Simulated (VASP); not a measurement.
Crystal: KTe6Br.

```xyz
8
Lattice="6.6423 0.0000 0.0000 -3.3212 5.7524 0.0000 0.0000 0.0000 6.5047" Properties=species:S:1:pos:R:3 pbc="T T T"
K     0.0000    0.0000    3.2523
Te    3.3212    0.0000    4.7001
Te   -1.6606    2.8762    4.7001
Te    1.6606    2.8762    4.7001
Te   -1.6606    2.8762    1.8046
Te    3.3212    0.0000    1.8046
Te    1.6606    2.8762    1.8046
Br    0.0000    0.0000    0.0000
```

The cell was generated, and may not be a known phase.

| Item | Value |
| --- | --- |
| Program | VASP 6.6.1 |
| Task | relaxation of cell and atoms |
| Functional | PBE |
| Potentials or basis | VASP PAW PBE potentials, release 64 (K_sv, Te, Br) |
| Cutoff | 600 eV |
| k mesh | 3 × 3 × 4 |
| Occupations | gaussian, width 0.1 eV |
| Spin | no spin polarisation |

At the start: pressure 0.4 GPa; volume 31.07 Å³/atom.

Q: Where does the relaxation end?

A: Over 15 steps the energy falls by 35.8 meV/atom and the volume is 30.93 Å³/atom (-0.4 %); space group P6/mmm (No. 191, to 0.1 Å) before and after.

The path:
| step | energy change (eV) | largest force (eV/Å) | pressure (GPa) | volume (Å³) |
| --- | --- | --- | --- | --- |
| 1 | 0.0000 | 0.0927 | 0.38 | 248.54 |
| 2 | -0.1341 | 0.1720 | 0.48 | 251.04 |
| 3 | -0.1461 | 0.3207 | 0.62 | 251.95 |
| 4 | -0.1706 | 0.1799 | -0.42 | 257.62 |
| 5 | -0.1706 | 0.1757 | -0.45 | 257.81 |
| 6 | -0.1899 | 0.1615 | -0.41 | 255.97 |
| 7 | -0.2403 | 0.1857 | -0.06 | 250.50 |
| 8 | -0.2190 | 0.0603 | 1.72 | 239.73 |
| 9 | -0.2622 | 0.1980 | 0.33 | 247.18 |
| 10 | -0.2623 | 0.0916 | 0.98 | 243.13 |
| 11 | -0.2678 | 0.1565 | 0.61 | 245.22 |
| 12 | -0.2776 | 0.0892 | 0.51 | 245.20 |
| 13 | -0.2835 | 0.0111 | 0.38 | 245.18 |
| 14 | -0.2854 | 0.0042 | 0.21 | 246.10 |
| 15 | -0.2862 | 0.0040 | -0.02 | 247.42 |

Final structure:
```
K Te Br
1.0
     6.82325    0.00000    0.00000
    -3.41162    5.90910    0.00000
     0.00000    0.00000    6.13659
K Te Br
1 6 1
Cartesian
  0.0000 0.0000 3.0683
  3.4116 0.0000 4.5611
  -1.7058 2.9546 4.5611
  1.7058 2.9546 4.5611
  -1.7058 2.9546 1.5755
  3.4116 0.0000 1.5755
  1.7058 2.9546 1.5755
  0.0000 0.0000 0.0000
```

Caveat: the k points lie up to 0.35 Å⁻¹ apart in the final cell, too coarse for converged energies and pressures of a metal; the highest band isn't always empty, so the run may have too few bands.

The PBE cell relaxation behind this (8 atoms in its input) took 29 min (wall time) on one MPI rank of virtual AMD Turin. Command: `mpirun -np 1 vasp_std > vasp.out`. The host was shared with other jobs.

A second look at the settings:

The output of the VASP run above holds a warning:

```
Your highest band is occupied at some k-points! Unless you are
performing a calculation for an insulator or semiconductor, without
unoccupied bands, you have included TOO FEW BANDS!! Please increase
the parameter NBANDS in file INCAR to ensure that the highest band
is unoccupied at all k-points. It is always recommended to include
a few unoccupied bands to accelerate the convergence of
molecular-dynamics runs (even for insulators or semiconductors),
since the presence of unoccupied bands improves wavefunction
prediction and helps to suppress 'band-crossings'.
```

With 31 bands the highest one wasn't always empty. A run without an empty band can't tell whether further states should be occupied, and if they should, its results are off.

So the calculation was run again with this line in the INCAR, and nothing else changed:

```
NBANDS = 44
```

The warning no longer appears.

|  | first run | second run |
| --- | --- | --- |
| relaxed volume per atom (Å³) | 30.93 | 30.90 |
| relaxed length of the first cell vector (Å) | 6.823 | 6.822 |
| relaxed length of the third cell vector (Å) | 6.137 | 6.133 |

Here the values hardly move, which could only be known by checking.

Both runs used VASP 6.6.1, the later one in a build with local bug fixes. The second took 10 min on one core of an Intel Xeon 6975P-C, on a shared host.
